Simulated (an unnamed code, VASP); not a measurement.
# SiO2: VASP beside the unnamed code, part 2 of 2

Wanted: the spread between two codes on one cell, functional and k mesh. Of the first pair: The structure shown is the end of the unnamed-code relaxation below.

VASP 6.6.1 and the unnamed code.

So far: The structure; the unnamed code: relaxation, LDA; VASP: single point, LDA, relaxed cell, pair 1; Differences.

## Step 5: unnamed code: relaxation, LDA

Level of this step: the unnamed code beside VASP: Kohn-Sham DFT, plane waves, LDA (unnamed code).

The two programs are compared at the cell with which this relaxation starts, whose forces are those of its first step.

The structure compared here is the start of the unnamed-code relaxation; VASP solves that cell, so the two are compared at the walk's first step.

input.yaml reads:

```yaml
crystal:
  lattice:
    - [2.97, 0.0, 0.0]
    - [-1.485, 2.5721, 0.0]
    - [0.0, 0.0, 20.0]
  atoms:
    - { symbol: Si, position: [0.333333, 0.666667, 0.5] }
    - { symbol: O, position: [0.666667, 0.333333, 0.56125] }
    - { symbol: O, position: [0.666667, 0.333333, 0.43875] }
  periodic: [true, true, false]
kpoints:
  mp_grid: { grid: [9, 9, 1] }
hamiltonian:
  xc: lda
  pseudopotentials: { kind: paw, paw: { folder: soft_1 }, xc_functional: pbe }
scf:
  occupations: { method: gaussian, width: 0.1 }
output:
  forces: true
  stress: true
  eigenvalues: true
relax:
  adjacent_minimum: "off"
  f_tol: 0.05
  max_steps: 80
  cell: { stress_2d_tol: 0.02 }
```

Started as:

```sh
$ dft run input.yaml --threads 4 --pin off --max-ram 16384MiB --backend cpu --events-out ev --progress --plain --runs-dir out
```

Numbers of over 12 decimals in the logs are rounded to 6 here.

The program printed:

```text
[...]
° read free of the cell's end (the report's vacuum.weakly_bound_levels)
--- Relaxed structure (7 steps of the walk, 7 accepted, 2 SCFs on fresh bases) ---
[...]
cell:  # Å, volume = 165.7864 Å³
    - [2.582666, 0, 0.0]
    - [-1.291333, 2.236654, 0.0]
    - [0.0, 0.0, 28.700000]
  atoms:
    - { symbol: Si, position: [0.333333, 0.666667, 0.348432] }
    - { symbol: O, position: [0.666667, 0.333333, 0.385723] }
    - { symbol: O, position: [0.666667, 0.333333, 0.311141] }
[key lines of the parts left out:]
SCF converged after 7 iterations
Free energy (F): -1719.667001 eV
Fermi energy:    -7.205673 eV
P = ½ c Tr σ = 0.0021 N/m
```

It took 12 s on 4 threads of Arm Neoverse V1, shared host; peak memory 0.44 GiB.

## Step 6: VASP: single point, LDA, start cell, pair 2

The same cell, functional (in two slightly different forms), mesh and smearing now go to VASP, with its own data sets.

INCAR reads:

```
SYSTEM = SiO2
PREC = Accurate
ENCUT = 520
EDIFF = 1E-06
NELM = 120
ISMEAR = 0
SIGMA = 0.1
LREAL = .FALSE.
ALGO = Normal
GGA = CA
NBANDS = 14
LORBIT = 11
LWAVE = .FALSE.
LCHARG = .FALSE.
ISIF = 2
LDIPOL = .TRUE.
IDIPOL = 3
DIPOL = 0.5 0.5 0.348
LVHAR = .TRUE.
LASPH = .TRUE.
GGA_COMPAT = .FALSE.
EFERMI = MIDGAP
NELMDL = -8
KPAR = 2
```

POSCAR reads:

```
SiO2
1.0
    2.9700030000      0.0000000000      0.0000000000
   -1.4850010000      2.5720980000      0.0000000000
    0.0000000000      0.0000000000     28.7000000000
Si O
1 2
Direct
    0.3333332211      0.6666666667      0.3484320557
    0.6666664422      0.3333333333      0.3911149826
    0.6666664422      0.3333333333      0.3057491289
```

KPOINTS reads:

```
Automatic mesh
0
Gamma
9 9 1
0 0 0
```

The projector-augmented-wave data sets are Si and O (LDA family, release 64).

Started as:

```sh
$ mpirun -np 2 vasp_std
```

The program printed:

```text
[... set-up lines as in an earlier step ...]
 entering main loop
       N       E                     dE             d eps       ncg     rms          rms(c)
DAV:   1     0.136884015440E+03    0.13688E+03   -0.55699E+03   352   0.812E+02
DAV:   2    -0.505274907348E+01   -0.14194E+03   -0.13058E+03   608   0.177E+02
DAV:   3    -0.224654539707E+02   -0.17413E+02   -0.17059E+02   426   0.831E+01
DAV:   4    -0.228173346294E+02   -0.35188E+00   -0.35024E+00   420   0.134E+01
[...]
DAV:  21    -0.205162594228E+02   -0.13542E-05   -0.88163E-08   306   0.162E-03    0.462E-04
DAV:  22    -0.205162607283E+02   -0.13055E-05   -0.39508E-08   276   0.103E-03    0.222E-04
DAV:  23    -0.205162612858E+02   -0.55755E-06   -0.14355E-08   294   0.447E-04
   1 F= -.20516261E+02 E0= -.20516261E+02  d E =-.719172E-18
```

OUTCAR, selected parts (step 6):

```text
  Total      -10.7241340    -10.7241336     -8.3474478     -0.0000021      0.0000000      0.0000000
  in kB      -78.3693990    -78.3693961    -61.0011466     -0.0000152      0.0000000      0.0000000
  external PRESSURE =     -72.5799806 kB  Pullay stress =       0.0000000 kB

 POSITION                                       TOTAL-FORCE (eV/Angst)
 -----------------------------------------------------------------------------------
     -0.00000      1.71473     10.00000         0.000000      0.000000     -0.000000
      1.48500      0.85737     11.22500        -0.000000      0.000000     -3.388344
      1.48500      0.85737      8.77500         0.000000      0.000000      3.388344
 -----------------------------------------------------------------------------------
    total drift:                                0.001648      0.000004     -0.000053

  FREE ENERGIE OF THE ION-ELECTRON SYSTEM (eV)
  ---------------------------------------------------
  free  energy   TOTEN  =       -20.5162612858 eV

  energy  without entropy=      -20.5162612858  energy(sigma->0) =      -20.51626129

[... 3 further parts left out ...]
[key lines of the parts left out:]
E-fermi :  -6.5863
```

The run ends at a pressure of -7.26 GPa, with forces up to 3.4 eV/Å.

## Step 7: Comparison

What differs besides the data sets and the points named for the pairs above, as far as they apply: the unnamed code takes its cutoff from its data sets, VASP runs at 520 eV. Total energies have different zeros and are not compared.

Forces (eV/Å; atoms numbered as in POSCAR):

```tsv
atom	unnamed code x, y, z	VASP x, y, z
Si1	0.000, 0.000, 0.000	0.000, 0.000, 0.000
O2	0.000, 0.000, -3.437	0.000, 0.000, -3.388
O3	0.000, 0.000, 3.437	0.000, 0.000, 3.388
```

The forces differ by 23 meV/Å r.m.s., which is 1.4 % of the r.m.s. force of 1.597 eV/Å (both taken over all components). Where the cell holds vacuum, a pressure given here is an average over it and none of the material.

## Step 8: unnamed code: relaxation, LDA

This run makes the geometry at which the two programs are then compared.

The structure compared here is the end of the unnamed-code relaxation.

This is the run of step 5 again, met here at its other cell.

## Step 9: VASP: single point, LDA, relaxed cell, pair 3

The same cell, functional (in two slightly different forms), mesh and smearing now go to VASP, with its own data sets.

INCAR is that of step 6.

POSCAR reads:

```
SiO2
1.0
    2.5826657152      0.0000000000      0.0000000000
   -1.2913328576      2.2366541189      0.0000000000
    0.0000000000      0.0000000000     28.7000000000
Si O
1 2
Direct
    0.3333333333      0.6666666667      0.3484320557
    0.6666666667      0.3333333333      0.3857226351
    0.6666666667      0.3333333333      0.3111414764
```

KPOINTS is that of step 6.

Started as:

```sh
$ mpirun -np 2 vasp_std
```

The program printed:

```text
[... set-up lines as in an earlier step ...]
 entering main loop
       N       E                     dE             d eps       ncg     rms          rms(c)
DAV:   1     0.152421572632E+03    0.15242E+03   -0.62030E+03   352   0.847E+02
DAV:   2    -0.937108764535E+01   -0.16179E+03   -0.14581E+03   608   0.206E+02
DAV:   3    -0.249072209002E+02   -0.15536E+02   -0.15413E+02   426   0.832E+01
DAV:   4    -0.251628948509E+02   -0.25567E+00   -0.25499E+00   474   0.122E+01
[...]
DAV:  21    -0.228934488061E+02   -0.51216E-05   -0.19622E-07   322   0.155E-03    0.186E-04
DAV:  22    -0.228934501063E+02   -0.13003E-05   -0.27086E-08   330   0.795E-04    0.165E-04
DAV:  23    -0.228934510528E+02   -0.94650E-06   -0.25910E-08   294   0.488E-04
   1 F= -.22893451E+02 E0= -.22893451E+02  d E =-.172417-141
```

Hardware: 2 MPI ranks of Intel Xeon Platinum 8259CL at 2.50GHz (Skylake/Cascade Lake), shared host.

OUTCAR, selected parts (step 9):

```text
  Total        0.2769248      0.2769248      0.1383983      0.0000000      0.0000000      0.0000000
  in kB        2.6762306      2.6762306      1.3374962      0.0000000      0.0000000      0.0000000
  external PRESSURE =       2.2299858 kB  Pullay stress =       0.0000000 kB

 POSITION                                       TOTAL-FORCE (eV/Angst)
 -----------------------------------------------------------------------------------
     -0.00000      1.49110     10.00000        -0.000000     -0.000000     -0.000000
      1.29133      0.74555     11.07024         0.000000      0.000000      0.089373
      1.29133      0.74555      8.92976         0.000000      0.000000     -0.089373
 -----------------------------------------------------------------------------------
    total drift:                               -0.000001      0.000001      0.000014

  FREE ENERGIE OF THE ION-ELECTRON SYSTEM (eV)
  ---------------------------------------------------
  free  energy   TOTEN  =       -22.8934510528 eV

  energy  without entropy=      -22.8934510528  energy(sigma->0) =      -22.89345105

[... 2 parts as in an earlier step ...]

[... 1 further part left out ...]
[key lines of the parts left out:]
E-fermi :  -4.9045
```

The run ends at a pressure of 0.22 GPa, with forces up to 0.089 eV/Å.

## Step 10: Side by side

Both answers:

```tsv
quantity	unnamed code	VASP	difference
gap on the k mesh (eV)	3.625	3.579	+0.046
```

Forces (eV/Å; atoms numbered as in POSCAR):

```tsv
atom	unnamed code x, y, z	VASP x, y, z
Si1	0.000, 0.000, 0.000	0.000, 0.000, 0.000
O2	0.000, 0.000, 0.000	0.000, 0.000, 0.089
O3	0.000, 0.000, 0.000	0.000, 0.000, -0.089
```

The forces differ by 42 meV/Å r.m.s., where the r.m.s. force is 0.000 eV/Å in the unnamed code and 0.042 eV/Å in VASP: the atoms lie near their places of rest in the unnamed code, so a percentage would say little (all taken over all components). A gap on the mesh is an upper bound, since the band edges may lie between its points. Where the cell holds vacuum, a pressure given here is an average over it and none of the material.

## Step 11: Results

```json
{
  "r.m.s. force difference (single point, LDA, relaxed cell, pair 1)": "42 meV/Å",
  "difference in gap on the k mesh (single point, LDA, relaxed cell, pair 1)": "0.046 eV",
  "r.m.s. force difference (single point, LDA, start cell, pair 2)": "1.4 % of the r.m.s. force",
  "r.m.s. force difference (single point, LDA, relaxed cell, pair 3)": "42 meV/Å",
  "difference in gap on the k mesh (single point, LDA, relaxed cell, pair 3)": "0.046 eV"
}
```

The r.m.s. force difference is 42 meV/Å (single point, LDA, relaxed cell, pair 1), beyond the 12 meV/Å picked in this series as the mark of a large difference. What causes the difference of the single point, LDA, relaxed cell, pair 1 pair stays open here. What causes the difference of the single point, LDA, relaxed cell, pair 3 pair stays open here. Pairs 1 and 3 hold one cell, so they aren't independent. 5 further pairs of this series are not shown here. How closely two codes agree says nothing of how well the functional describes the real material.

[Lines on the potential files, build, host, timing and source positions are cut from VASP's logs without a mark.]

[Logs are printed without paths, hosts, clocks, repeated set-up lines and the standing remarks that a program may print on its own settings, such as how far it seeks lower states.]

[Hosts, paths, dates, database ids (printed as entryN), source tags and the programs' standing remarks are cut or masked in the printed files.]

[VASP runs that did not converge can be left out without a line of their own.]
